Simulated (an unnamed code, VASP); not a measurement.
## Al2Si: VASP beside the unnamed code

```
CELL_PARAMETERS angstrom
2.99430 0.00000 0.00000
0.00000 2.99430 0.00000
0.00000 0.00000 8.91879
ATOMIC_POSITIONS crystal
Al 0.00000 0.00000 0.82617
Al 0.00000 0.00000 0.17383
Al 0.00000 0.00000 0.50000
Al 0.50000 0.50000 0.00000
Si 0.50000 0.50000 0.33195
Si 0.50000 0.50000 0.66805
```

Change from the starting cell: species swapped into the Fe2Si type (P4/mmm, No. 123).

Alike in both runs: task relaxation of cell and atoms; functional PBE; k mesh 6 × 6 × 2; occupations gaussian, width 0.1 eV; no spin polarisation.

|  | VASP | unnamed code |
| --- | --- | --- |
| version | VASP 6.6.1 | unnamed code |
| potentials or method | VASP PAW PBE potentials, release 64 (Al, Si) | scalar-relativistic, plane waves, PAW |
| plane-wave cutoff (eV) | 600 | 420 |
| valence electrons in the cell | 20 | 20 |

|  | VASP | unnamed code | unnamed code less VASP |
| --- | --- | --- | --- |
| gap on the k mesh at the Fermi level, each at its own relaxed structure (eV) | none | none | - |
| relaxed volume (Å³/atom) | 16.15 | 16.17 | +0.020 |
| relaxed cell length with the largest relative difference (Å) | 9.823 | 9.838 | +0.0152 |
| energy change over the relaxation (meV/atom) | -175 | -178 | -3.0 |

A gap of «none» marks a metal or a gap that the smearing closes.

Caveats: the volume moved by over 15 % (VASP); the bands computed are all filled at some k points, so no gap is given.

Cost of the runs:

- unnamed code: 15 s of wall time on 1 thread of an Arm Neoverse V2, started by `dft run input.yaml --threads 1 --pin off --max-ram 2048MiB --backend cpu --events-out ev --progress --plain --runs-dir out`.

Each time is that of a single run on a shared host, so it is rough. The unnamed code's time covers its whole relaxation, of 8 steps. The unnamed code was a development build.

Follow-up:

The output of the VASP run above holds a warning:

```
Your highest band is occupied at some k-points! Unless you are
performing a calculation for an insulator or semiconductor, without
unoccupied bands, you have included TOO FEW BANDS!! Please increase
the parameter NBANDS in file INCAR to ensure that the highest band
is unoccupied at all k-points. It is always recommended to include
a few unoccupied bands to accelerate the convergence of
molecular-dynamics runs (even for insulators or semiconductors),
since the presence of unoccupied bands improves wavefunction
prediction and helps to suppress 'band-crossings'.
```

With 14 bands the highest one wasn't always empty. A run without an empty band can't tell whether further states should be occupied, and if they should, its results are off.

The run was repeated with this line in the INCAR, and nothing else changed:

```
NBANDS = 20
```

The warning no longer appears.

|  | first run | second run |
| --- | --- | --- |
| energy per atom, σ → 0 (eV) | -4.1312 | -4.1388 |
| relaxed volume per atom (Å³) | 16.15 | 16.16 |
| relaxed length of the third cell vector (Å) | 9.823 | 9.827 |

With the change the energy per atom falls by 0.0076 eV. As far as this setting goes, the second run's values are the better ones. But the second run ends far from its input cell, whose plane waves it kept, so it should be relaxed again from there. The other settings and the input cell are as before, and weren't tested.

Both runs used VASP 6.6.1, the later one in a build with local bug fixes that don't change this comparison.
